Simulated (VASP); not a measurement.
MgCdO:

```
Mg Cd O
1.0
     3.91242    0.00000    0.00000
    -1.95621    3.38825    0.00000
     0.00000    0.00000    3.89609
Mg Cd O
1 1 1
Direct
  0.00000 0.00000 0.50000
  0.33333 0.66667 0.00000
  0.66667 0.33333 0.00000
```

Base run:

- Program: VASP 6.6.1
- Functional: PBE
- Potentials or basis: VASP PAW PBE potentials, release 64 (Mg_sv, Cd_sv_GW, O)
- Cutoff: 600 eV
- k mesh: 6 × 6 × 6
- Occupations: gaussian, width 0.1 eV
- Spin: no spin polarisation

Its results: band gap on the k mesh zero (band 18 reaches 5.07 eV, above the bottom of band 19 at 4.01 eV); pressure -0.4 GPa.

Task: The run is repeated on the same cell with these changes: potentials or basis from VASP PAW PBE potentials, release 64 (Mg_sv, Cd_sv_GW, O) to VASP PAW PBE potentials, release 64 (Mg, Cd, O); cutoff from 600 eV to 520 eV; further incar settings from ALGO = Normal; EDIFF = 1e-06; NBANDS = 25 to ALGO = Normal; EDIFF = 1e-06; NBANDS = 17; valence electrons from 36 to 20. What comes out?

Result: Band gap on the k mesh zero (band 10 reaches 3.69 eV, above the bottom of band 11 at 2.62 eV); pressure 0.6 GPa.

Caveats: the cutoff is under 1.25 times the usual one of these potentials, so pressure, stress and relaxed cells hold a basis-set (Pulay) error (some runs).

Follow-up:

A setting needs another look in one of the VASP runs behind these results (MgCdO, PBE, 6×6×6 mesh, Mg_sv Cd_sv_GW). ENCUT = 600 eV leaves little margin over the default cutoff (ENMAX) of the Mg_sv potential. An incomplete basis shows most in the stress, where it acts as a false pressure (Pulay stress), and so also in a relaxed cell. The usual choice for stresses is about 1.3 times the largest ENMAX.

So the calculation was run again with this line in the INCAR, all else as before:

```
ENCUT = 650
```

|  | first run | second run |
| --- | --- | --- |
| pressure (GPa) | -0.36 | -0.22 |

Here the changes are small in absolute terms, which could only be known by checking.

Both runs used VASP 6.6.1, the later one in a build with local bug fixes that don't change this comparison. The second took 38 s on one core of an Intel Xeon 6975P-C, on a shared host.

The runs were launched with `mpirun -np 1 vasp_std > vasp.out`.
